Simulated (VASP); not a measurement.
# Band-edge properties of CuCl, part 4 of 9

Wanted: where the band edges of CuCl lie, how heavy the carriers are and how strain moves the gap. The start is a computed cell from the Materials Project.

VASP 6.6.1, plane waves and PAW; the level of theory is named at each step.

So far, least gap on mesh and path (eV): step 3 (bands on a dense mesh, LDA) 0.439; step 5 (bands with spin-orbit coupling, LDA, spin-orbit coupling) 0.383.

**7. Dielectric tensor, Born charges and zone-centre modes**

This step: LDA; plane waves and PAW (Cu, Cl) (VASP 6.6.1).

Perturbation theory gives the screening, the Born charges and the zone-centre modes; it wants a tight threshold.

The input, INCAR:

```
SYSTEM = CuCl
PREC = Accurate
ENCUT = 400
EDIFF = 1E-08
NELM = 100
ISMEAR = 0
SIGMA = 0.02
LREAL = .FALSE.
ALGO = Normal
GGA = CA
NBANDS = 15
LASPH = .TRUE.
LORBIT = 11
LWAVE = .FALSE.
LCHARG = .FALSE.
KPAR = 4
IBRION = 8
LEPSILON = .TRUE.
```

The input, POSCAR:

```
CuCl
1.0
    1.9171590450      1.1068722900      3.0685600000
   -1.9171590450      1.1068722900      3.0685600000
    0.0000000000     -2.2137445810      3.0685600000
Cu Cl
1 1
Direct
    0.9896649830      0.9896649830      0.9896649830
    0.2433350170      0.2433350170      0.2433350170
```

The input, KPOINTS:

```
Automatic mesh
0
Gamma
12 12 12
0 0 0
```

PAW data sets: Cu and Cl (LDA family, release 64).

Command:

```
mpirun -np 4 vasp_std
```

Output:

```text
[... set-up lines as in an earlier step ...]
 entering main loop
       N       E                     dE             d eps       ncg     rms          rms(c)
DAV:   1     0.102650277740E+03    0.10265E+03   -0.72596E+03  5700   0.124E+03
DAV:   2    -0.258826580703E-01   -0.10268E+03   -0.94045E+02  6132   0.247E+02
DAV:   3    -0.776491772743E+01   -0.77390E+01   -0.76254E+01  7423   0.740E+01
DAV:   4    -0.796310196427E+01   -0.19818E+00   -0.19802E+00  6777   0.117E+01
DAV:   5    -0.797139606037E+01   -0.82941E-02   -0.82932E-02  8207   0.262E+00    0.569E+00
DAV:   6    -0.784371630695E+01    0.12768E+00   -0.19120E+00  6405   0.390E+01    0.342E+00
DAV:   7    -0.774119968243E+01    0.10252E+00   -0.55876E-01  6363   0.217E+01    0.185E+00
DAV:   8    -0.773626521226E+01    0.49345E-02   -0.14250E-02  7790   0.113E+00    0.572E-01
DAV:   9    -0.773489539269E+01    0.13698E-02   -0.37334E-03  7508   0.181E+00    0.438E-02
DAV:  10    -0.773492680710E+01   -0.31414E-04   -0.44200E-04  8692   0.292E-01    0.196E-02
DAV:  11    -0.773493294629E+01   -0.61392E-05   -0.26912E-05  9121   0.679E-02    0.103E-02
DAV:  12    -0.773493113606E+01    0.18102E-05   -0.33588E-06  8834   0.223E-02    0.560E-03
DAV:  13    -0.773493096535E+01    0.17071E-06   -0.92065E-07  9037   0.218E-02    0.138E-03
DAV:  14    -0.773493097271E+01   -0.73526E-08   -0.11623E-07  8257   0.614E-03    0.578E-04
DAV:  15    -0.773493097029E+01    0.24188E-08   -0.71934E-09  4361   0.230E-03
   1 F= -.77349310E+01 E0= -.77349310E+01  d E =-.133185E-31
 Linear response reoptimize wavefunctions to high precision
DAV:   1    -0.773493097038E+01   -0.92314E-10   -0.43230E-09  7288   0.654E-04
DAV:   2    -0.773493097040E+01   -0.22283E-10   -0.24207E-10  3983   0.146E-04
 Linear response G [H, r] |phi>, progress :
  Direction:   1
       N       E                     dE             d eps       ncg     rms
RMM:   1    -0.506357127656E+02   -0.50636E+02    0.28443E+00  8268   0.238E+02
RMM:   2    -0.520482458864E+02   -0.14125E+01   -0.14090E+01  9512   0.506E+01
RMM:   3    -0.536341141568E+02   -0.15859E+01   -0.58531E+00 10269   0.173E+01
[... 11 lines left out ...]
RMM:  15    -0.537715683963E+02    0.22859E-05   -0.26118E-05  6938   0.969E-04
RMM:  16    -0.537715674589E+02    0.93736E-06   -0.16748E-05  6313   0.962E-04
RMM:  17    -0.537715671841E+02    0.27479E-06   -0.14007E-05  6123   0.964E-04
 Linear response G [H, r] |phi>, progress :
  Direction:   2
       N       E                     dE             d eps       ncg     rms
RMM:   1    -0.529185033276E+02   -0.52919E+02   -0.29882E+00  8072   0.237E+02
RMM:   2    -0.532608963648E+02   -0.34239E+00   -0.12026E+01  9544   0.522E+01
RMM:   3    -0.551140766409E+02   -0.18532E+01   -0.66991E+00 10347   0.189E+01
[... 4 lines left out ...]
RMM:   8    -0.552686008219E+02    0.13381E-04    0.14637E-06 10344   0.415E-02
RMM:   9    -0.552685995843E+02    0.12377E-05    0.59674E-05 10459   0.144E-02
RMM:  10    -0.552685984848E+02    0.10994E-05    0.76580E-05 10562   0.564E-03
RMM:  11    -0.552685965453E+02    0.19395E-05    0.96742E-05 10377   0.248E-03
RMM:  12    -0.552685971572E+02   -0.61188E-06    0.90746E-05  9773   0.144E-03
RMM:  13    -0.552685970879E+02    0.69334E-07    0.91462E-05  9024   0.109E-03
RMM:  14    -0.552685968379E+02    0.25000E-06    0.93978E-05  8043   0.969E-04
RMM:  15    -0.552686002714E+02   -0.34335E-05    0.59647E-05  6870   0.959E-04
RMM:  16    -0.552686032393E+02   -0.29679E-05    0.29971E-05  6285   0.951E-04
RMM:  17    -0.552686042984E+02   -0.10592E-05    0.19373E-05  6018   0.952E-04
 Linear response G [H, r] |phi>, progress :
  Direction:   3
       N       E                     dE             d eps       ncg     rms
RMM:   1    -0.518842664095E+02   -0.51884E+02   -0.78076E-01  8117   0.237E+02
RMM:   2    -0.528313781387E+02   -0.94711E+00   -0.14540E+01  9546   0.506E+01
RMM:   3    -0.544105569575E+02   -0.15792E+01   -0.57761E+00 10199   0.172E+01
RMM:   4    -0.545450907965E+02   -0.13453E+00   -0.35048E-01  9967   0.434E+00
RMM:   5    -0.545542309422E+02   -0.91401E-02   -0.29768E-02 10255   0.118E+00
RMM:   6    -0.545549919882E+02   -0.76105E-03   -0.31273E-03 10105   0.366E-01
RMM:   7    -0.545550773076E+02   -0.85319E-04   -0.37342E-04 10217   0.116E-01
RMM:   8    -0.545550794709E+02   -0.21633E-05   -0.43464E-05 10278   0.391E-02
RMM:   9    -0.545550800425E+02   -0.57165E-06   -0.78156E-06 10323   0.133E-02
RMM:  10    -0.545550799781E+02    0.64465E-07   -0.18939E-06 10424   0.506E-03
RMM:  11    -0.545550798891E+02    0.88954E-07   -0.35744E-07 10236   0.219E-03
RMM:  12    -0.545550799062E+02   -0.17117E-07   -0.42498E-07  9555   0.125E-03
RMM:  13    -0.545550798980E+02    0.82649E-08   -0.32376E-07  8928   0.882E-04
RMM:  14    -0.545550799006E+02   -0.26813E-08   -0.33594E-07  7740   0.805E-04
RMM:  15    -0.545550799031E+02   -0.25017E-08   -0.35543E-07  6649   0.769E-04
RMM:  16    -0.545550799207E+02   -0.17595E-07   -0.53143E-07  6122   0.768E-04
RMM:  17    -0.545550799019E+02    0.18816E-07   -0.34077E-07  5913   0.765E-04
 Linear response to external field (no local field effect), progress :
  Direction:   1
       N       E                     dE             d eps       ncg     rms          rms(c)
RMM:   1    -0.214842075683E+00   -0.21484E+00   -0.18021E-01  7379   0.184E+01
RMM:   2    -0.528155395182E+00   -0.31331E+00    0.14703E-01  9497   0.278E+00
RMM:   3    -0.555669522732E+00   -0.27514E-01   -0.52368E-03 10114   0.107E+00
[...]
change of polarisation eV/A/(eV/A) component  2 :    -0.106     1.110     0.000
 dielectric tensor                  component  2 :    -0.492     6.141     0.000
 Linear response to external field, progress :
  Direction:   3
       N       E                     dE             d eps       ncg     rms          rms(c)
RMM:   1    -0.220608768100E+00   -0.22061E+00   -0.17055E-01  7308   0.191E+01
RMM:   2    -0.519686821000E+00   -0.29908E+00    0.16051E-01  9634   0.284E+00    0.989E-01
RMM:   3    -0.523565785418E+00   -0.38790E-02   -0.94078E-03  9296   0.139E+00    0.543E-01
RMM:   4    -0.528760639657E+00   -0.51949E-02   -0.20886E-02  9630   0.102E+00    0.144E-01
RMM:   5    -0.530371085694E+00   -0.16104E-02    0.57123E-05  8881   0.441E-01    0.628E-02
RMM:   6    -0.532508662900E+00   -0.21376E-02   -0.41927E-04  8992   0.246E-01    0.244E-02
RMM:   7    -0.532666369817E+00   -0.15771E-03   -0.23611E-04  9942   0.107E-01    0.111E-02
RMM:   8    -0.532825597794E+00   -0.15923E-03   -0.20866E-05 10393   0.347E-02    0.208E-03
RMM:   9    -0.532843567936E+00   -0.17970E-04   -0.34742E-06 10005   0.941E-03    0.108E-03
RMM:  10    -0.532847369435E+00   -0.38015E-05    0.32094E-08 10402   0.385E-03    0.201E-04
RMM:  11    -0.532843908875E+00    0.34606E-05   -0.46602E-07 10248   0.130E-03    0.119E-04
RMM:  12    -0.532844353371E+00   -0.44450E-06    0.75794E-08  9893   0.485E-04    0.469E-05
RMM:  13    -0.532844475255E+00   -0.12188E-06   -0.55215E-08  9395   0.205E-04    0.756E-06
 change of polarisation eV/A/(eV/A) component  3 :    -0.049    -0.230     1.030
 dielectric tensor                  component  3 :    -0.229    -1.065     5.772
 Linear response DOF=           4
 Linear response progress:
  Degree of freedom:   1/  4
       N       E                     dE             d eps       ncg     rms          rms(c)
RMM:   1    -0.247278020957E+00   -0.24728E+00   -0.15522E-01 35632   0.660E+00
RMM:   2    -0.247258712781E+00    0.19308E-04   -0.90848E-03 37583   0.110E+00    0.597E-02
RMM:   3    -0.247603103646E+00   -0.34439E-03   -0.12340E-03 42481   0.269E-01    0.370E-02
RMM:   4    -0.247768797675E+00   -0.16569E-03   -0.61163E-05 45238   0.608E-02    0.108E-02
RMM:   5    -0.247845487582E+00   -0.76690E-04   -0.61136E-06 45135   0.193E-02    0.133E-03
RMM:   6    -0.247847117855E+00   -0.16303E-05   -0.55671E-07 44950   0.530E-03    0.100E-03
RMM:   7    -0.247847492589E+00   -0.37473E-06   -0.77351E-08 44805   0.208E-03    0.203E-04
RMM:   8    -0.247848046037E+00   -0.55345E-06   -0.40223E-08 45380   0.686E-04    0.101E-04
RMM:   9    -0.247847798642E+00    0.24739E-06   -0.38926E-09 45841   0.260E-04    0.142E-05
RMM:  10    -0.247847761032E+00    0.37610E-07   -0.22637E-09 44765   0.114E-04    0.790E-06
RMM:  11    -0.247847736016E+00    0.25016E-07   -0.15322E-09 46468   0.610E-05    0.388E-06
RMM:  12    -0.247847732279E+00    0.37373E-08   -0.26299E-09 46020   0.421E-05    0.787E-07
 first order change of Fermi-energy   0.49400E-04
 force on displaced ion       1 direction 1 :  -1.380  -0.004   0.000
 Born effective charge ion    1 direction 1 :   1.187  -0.001  -0.000
 Linear response progress:
  Degree of freedom:   2/  4
       N       E                     dE             d eps       ncg     rms          rms(c)
RMM:   1    -0.247146593082E+00   -0.24715E+00   -0.15437E-01  7768   0.655E+00
RMM:   2    -0.247155107678E+00   -0.85146E-05   -0.89968E-03  8143   0.109E+00    0.572E-02
RMM:   3    -0.247483124089E+00   -0.32802E-03   -0.12270E-03  9282   0.268E-01    0.366E-02
RMM:   4    -0.247630513248E+00   -0.14739E-03   -0.57603E-05  9682   0.628E-02    0.126E-02
RMM:   5    -0.247715829367E+00   -0.85316E-04   -0.68359E-06  8921   0.299E-02    0.259E-03
RMM:   6    -0.247718095528E+00   -0.22662E-05   -0.26182E-06  9222   0.162E-02    0.127E-03
RMM:   7    -0.247717296446E+00    0.79908E-06   -0.66138E-07  9794   0.480E-03    0.101E-03
RMM:   8    -0.247715480284E+00    0.18162E-05   -0.76823E-08  9419   0.201E-03    0.272E-04
RMM:   9    -0.247715583512E+00   -0.10323E-06   -0.49981E-09  9670   0.778E-04    0.135E-04
RMM:  10    -0.247716213052E+00   -0.62954E-06   -0.12903E-09  9785   0.298E-04    0.377E-05
RMM:  11    -0.247716136144E+00    0.76908E-07   -0.13442E-09  9574   0.118E-04    0.201E-05
RMM:  12    -0.247716048211E+00    0.87933E-07   -0.93787E-10  9975   0.684E-05    0.790E-06
RMM:  13    -0.247716033342E+00    0.14869E-07   -0.93752E-10  9975   0.402E-05    0.404E-06
RMM:  14    -0.247716013804E+00    0.19538E-07   -0.77679E-10 10117   0.320E-05    0.936E-07
RMM:  15    -0.247716007597E+00    0.62070E-08   -0.81115E-10  9845   0.295E-05    0.959E-07
 first order change of Fermi-energy  -0.35792E+00
 force on displaced ion       1 direction 3 :   0.000   0.000  -1.386
 Born effective charge ion    1 direction 3 :   0.000  -0.000   1.128
 Linear response progress:
  Degree of freedom:   3/  4
       N       E                     dE             d eps       ncg     rms          rms(c)
RMM:   1    -0.189716735333E+00   -0.18972E+00    0.14351E-02 65867   0.345E+00
RMM:   2    -0.183951774630E+00    0.57650E-02   -0.77094E-03 41320   0.106E+00    0.115E-01
RMM:   3    -0.184404357651E+00   -0.45258E-03   -0.25722E-03 45527   0.376E-01    0.457E-02
RMM:   4    -0.184678515524E+00   -0.27416E-03   -0.14446E-04 47437   0.101E-01    0.177E-02
RMM:   5    -0.184840930112E+00   -0.16241E-03   -0.17231E-05 46012   0.330E-02    0.823E-03
RMM:   6    -0.184821940509E+00    0.18990E-04   -0.22167E-06 47328   0.972E-03    0.259E-03
RMM:   7    -0.184828645895E+00   -0.67054E-05   -0.25328E-07 47416   0.317E-03    0.847E-04
RMM:   8    -0.184832535675E+00   -0.38898E-05   -0.37403E-08 46307   0.113E-03    0.309E-04
RMM:   9    -0.184834555512E+00   -0.20198E-05   -0.12013E-08 43714   0.552E-04    0.641E-05
RMM:  10    -0.184834768130E+00   -0.21262E-06   -0.67021E-09 47812   0.239E-04    0.117E-04
RMM:  11    -0.184833753514E+00    0.10146E-05   -0.82280E-10 46449   0.164E-04    0.486E-05
RMM:  12    -0.184833924411E+00   -0.17090E-06   -0.13851E-09 47531   0.648E-05    0.302E-05
RMM:  13    -0.184833944959E+00   -0.20548E-07   -0.30795E-10 49781   0.367E-05    0.834E-06
RMM:  14    -0.184833954334E+00   -0.93751E-08   -0.86137E-10 49096   0.277E-05    0.343E-06
 first order change of Fermi-energy  -0.13486E-03
 force on displaced ion       2 direction 1 :  -1.354  -0.008   0.001
 Born effective charge ion    2 direction 1 :  -1.191   0.001   0.000
 Linear response progress:
  Degree of freedom:   4/  4
       N       E                     dE             d eps       ncg     rms          rms(c)
RMM:   1    -0.188727155944E+00   -0.18873E+00    0.15142E-02 14084   0.343E+00
RMM:   2    -0.183320153869E+00    0.54070E-02   -0.74825E-03  9001   0.106E+00    0.115E-01
RMM:   3    -0.183773039989E+00   -0.45289E-03   -0.25667E-03  9911   0.374E-01    0.436E-02
RMM:   4    -0.184036021116E+00   -0.26298E-03   -0.14036E-04 10229   0.102E-01    0.183E-02
RMM:   5    -0.184207462609E+00   -0.17144E-03   -0.15498E-05  9231   0.396E-02    0.829E-03
RMM:   6    -0.184205846459E+00    0.16161E-05   -0.28013E-06  9208   0.215E-02    0.635E-03
RMM:   7    -0.184194340547E+00    0.11506E-04   -0.12553E-06 10129   0.909E-03    0.881E-04
RMM:   8    -0.184198163033E+00   -0.38225E-05   -0.10622E-07 10107   0.230E-03    0.503E-04
RMM:   9    -0.184202665025E+00   -0.45020E-05   -0.46173E-10  9657   0.910E-04    0.846E-05
RMM:  10    -0.184202934933E+00   -0.26991E-06    0.10400E-09 10349   0.362E-04    0.573E-05
RMM:  11    -0.184202235804E+00    0.69913E-06   -0.14873E-09  9925   0.156E-04    0.147E-05
RMM:  12    -0.184202366998E+00   -0.13119E-06    0.10979E-10 10355   0.674E-05    0.682E-06
RMM:  13    -0.184202426884E+00   -0.59886E-07   -0.47212E-11 10414   0.412E-05    0.155E-06
RMM:  14    -0.184202420570E+00    0.63132E-08   -0.17940E-10 10713   0.317E-05    0.196E-07
 first order change of Fermi-energy   0.35727E+00
 force on displaced ion       2 direction 3 :   0.000   0.000  -1.378
 Born effective charge ion    2 direction 3 :   0.000   0.000  -1.132
 Born effective charges drift removed
 Linear response finished
```

Run time: 36 min. Hardware: 4 MPI ranks of AMD EPYC 7R43, shared host; peak memory 3.1 GiB; 2.4 h of CPU time.

Parts of OUTCAR (step 7):

```text
   k-points           NKPTS =    189   k-points in BZ     NKDIM =    189   number of bands    NBANDS=     15

   NELECT =      18.0000    total number of electrons

  Total       -1.5227689     -1.5227689     -1.2896331      0.0000000      0.0000000      0.0000000
  in kB      -62.4457722    -62.4457721    -52.8853316      0.0000000      0.0000000      0.0000000
  external PRESSURE =     -59.2589586 kB  Pullay stress =       0.0000000 kB

 POSITION                                       TOTAL-FORCE (eV/Angst)
 -----------------------------------------------------------------------------------
      0.00000     -0.00000      9.11054         0.000000     -0.000000      0.000986
      0.00000     -0.00000      2.24006         0.000000      0.000000     -0.000986
 -----------------------------------------------------------------------------------
    total drift:                               -0.000000      0.000000     -0.000469

 MACROSCOPIC STATIC DIELECTRIC TENSOR (including local field effects in DFT)
 ------------------------------------------------------
           6.141363     0.000000     0.000000
           0.000000     6.141363    -0.000000
           0.000000    -0.000000     5.772280
 ------------------------------------------------------

 PIEZOELECTRIC TENSOR (including local field effects)  for field in x, y, z        (C/m^2)
          XX          YY          ZZ          XY          YZ          ZX
  --------------------------------------------------------------------------------
  x    -0.00000     0.00000    -0.00000     0.32337     0.00000     0.20686
  y     0.32337    -0.32337     0.00000     0.00000     0.20686     0.00000
  z     0.22057     0.22057    -0.47034     0.00000     0.00000    -0.00000

 BORN EFFECTIVE CHARGES (including local field effects) (in |e|, cummulative output)
 ---------------------------------------------------------------------------------
 ion    1
    1     1.18828     0.00000     0.00000
    2     0.00000     1.18828    -0.00000
    3     0.00000    -0.00000     1.13516
 ion    2
    1    -1.18828     0.00000     0.00000
    2     0.00000    -1.18828     0.00000
    3     0.00000     0.00000    -1.13516

 Eigenvectors and eigenvalues of the dynamical matrix
 ----------------------------------------------------

   1 f  =    3.851096 THz    24.197149 2PiTHz  128.458730 cm-1    15.926846 meV
             X         Y         Z           dx          dy          dz
      0.000000 -0.000000  9.110539     0.000000    0.000000   -0.599477
      0.000000 -0.000000  2.240064    -0.000000   -0.000000    0.800392

   2 f  =    3.821361 THz    24.010320 2PiTHz  127.466888 cm-1    15.803873 meV
             X         Y         Z           dx          dy          dz
      0.000000 -0.000000  9.110539    -0.602417   -0.000000   -0.000000
      0.000000 -0.000000  2.240064     0.798182    0.000000    0.000000

   3 f  =    3.821361 THz    24.010320 2PiTHz  127.466888 cm-1    15.803873 meV
             X         Y         Z           dx          dy          dz
      0.000000 -0.000000  9.110539    -0.000000    0.602417    0.000000
      0.000000 -0.000000  2.240064     0.000000   -0.798182   -0.000000

   4 f/i=    0.005051 THz     0.031735 2PiTHz    0.168475 cm-1     0.020888 meV
             X         Y         Z           dx          dy          dz
      0.000000 -0.000000  9.110539    -0.000000    0.000000    0.800392
      0.000000 -0.000000  2.240064    -0.000000    0.000000    0.599477

   5 f/i=    0.019067 THz     0.119804 2PiTHz    0.636022 cm-1     0.078857 meV
             X         Y         Z           dx          dy          dz
      0.000000 -0.000000  9.110539    -0.001022    0.798181   -0.000000
      0.000000 -0.000000  2.240064    -0.000771    0.602417   -0.000000

   6 f/i=    0.019067 THz     0.119804 2PiTHz    0.636022 cm-1     0.078857 meV
             X         Y         Z           dx          dy          dz
      0.000000 -0.000000  9.110539     0.798181    0.001022   -0.000000
      0.000000 -0.000000  2.240064     0.602417    0.000771   -0.000000

 MACROSCOPIC STATIC DIELECTRIC TENSOR IONIC CONTRIBUTION
 ------------------------------------------------------
           4.795387    -0.000000     0.000000
          -0.000000     4.795387    -0.000000
           0.000000    -0.000000     4.318414
 ------------------------------------------------------

 ELASTIC MODULI CONTR FROM IONIC RELAXATION (kBar)
 Direction    XX          YY          ZZ          XY          YZ          ZX
 --------------------------------------------------------------------------------
 XX        -106.3071     56.3315     64.1855      0.0000    -61.2795      0.0000
 YY          56.3315   -106.3071     64.1855     -0.0000     61.2795     -0.0000
 ZZ          64.1855     64.1855   -164.8713      0.0000      0.0000      0.0000
 XY           0.0000     -0.0000      0.0000    -81.3193      0.0000    -53.1409
 YZ         -61.2795     61.2795      0.0000      0.0000    -46.1782      0.0000
 ZX           0.0000     -0.0000      0.0000    -53.1409      0.0000    -34.7268
 --------------------------------------------------------------------------------

 PIEZOELECTRIC TENSOR IONIC CONTR  for field in x, y, z        (C/m^2)
          XX          YY          ZZ          XY          YZ          ZX
  --------------------------------------------------------------------------------
  x     0.00000    -0.00000     0.00000    -0.58760     0.00000    -0.38399
  y    -0.58760     0.58760    -0.00000     0.00000    -0.44279     0.00000
  z    -0.30910    -0.30910     0.79398    -0.00000    -0.00000    -0.00000

[... 7 parts as in an earlier step ...]

[... 3 further parts left out ...]
```

Energies printed during the response cycles are not total energies of the cell. With a direct gap this small, the dielectric response converges slowly with the mesh, so tensor and charges are uncertain; a mesh that holds the point of the least gap tends to give too large a tensor.

Numbers from this step:

```
bands                          : 15
irreducible k-points           : 189
pressure of the cell           : -5.926 GPa
largest force of the cell      : 9.86e-4 eV/Å
gap on the k-mesh              : 0.4391 eV
least direct gap on the k-mesh : 0.4391 eV
```

Electronic dielectric tensor with local fields:

```
6.14 0.00 0.00
0.00 6.14 0.00
0.00 0.00 5.77
```

Ionic part of the static dielectric tensor:

```
4.80 0.00 0.00
0.00 4.80 0.00
0.00 0.00 4.32
```

**Rerun: too coarse a k mesh for the dielectric tensor**

The dielectric tensor of the phonon run in step 7 comes from a 12×12×12 mesh. It converges far more slowly with the k mesh than the energy does, because the transitions with the least energy weigh most and often lie in a small part of the zone. VASP doesn't warn of that, so only denser meshes can show it.

The rerun has a denser mesh (without the modes, to save time). Changes to INCAR:

```diff
-KPAR = 4
+KPAR = 1
-IBRION = 8
```

KPOINTS:

```
Automatic mesh
0
Gamma
24 24 24
0 0 0
```

VASP rounds the bands to 16 for these ranks. The runs of the test:

| run | k mesh | ε∞ xx | ε∞ zz | Born charge xx of the first Cu (e) | Born charge xx of the first Cl (e) | wall time |
| --- | --- | --- | --- | --- | --- | --- |
| first run | 12×12×12 | 6.141 | 5.772 | 1.188 | -1.188 | 36 min |
| the same again | 12×12×12 | 6.141 | 5.772 | 1.188 | -1.188 | 12 min |
| test | 18×18×18 | 5.833 | 5.555 | 1.172 | -1.172 | 5.5 min |
| rerun | 24×24×24 | 5.792 | 5.528 | 1.170 | -1.170 | 18 min |

The last step of the series changes these results by at most 0.042 in ε∞ and 0.002 e, which is about how well the rerun is converged in this setting. The first run was on 4 MPI ranks of AMD EPYC 7R43 (Zen 3), shared host. The new runs used another build of VASP 6.6.1, on 16 MPI ranks of AMD EPYC (Zen 3) in a virtual machine, shared host.

ε∞ xx goes from 6.141 to 5.792 (-5.7 %) and ε∞ zz goes from 5.772 to 5.528 (-4.2 %). The new values replace the first ones. The other numbers above are still those of the first settings.

(Part 4 of 9 ends here.)

[Lines on the potential files, build, host, timing and source positions are cut from VASP's logs without a mark.]

[Logs are printed without paths, hosts, clocks, repeated set-up lines and the standing remarks that a program may print on its own settings, such as how far it seeks lower states.]

[Hosts, paths, dates, database ids (printed as entryN), source tags and the programs' standing remarks are cut or masked in the printed files.]

[In band tables of VASP the shares of atoms and orbitals are scaled to a sum of 1 inside the atoms' spheres.]
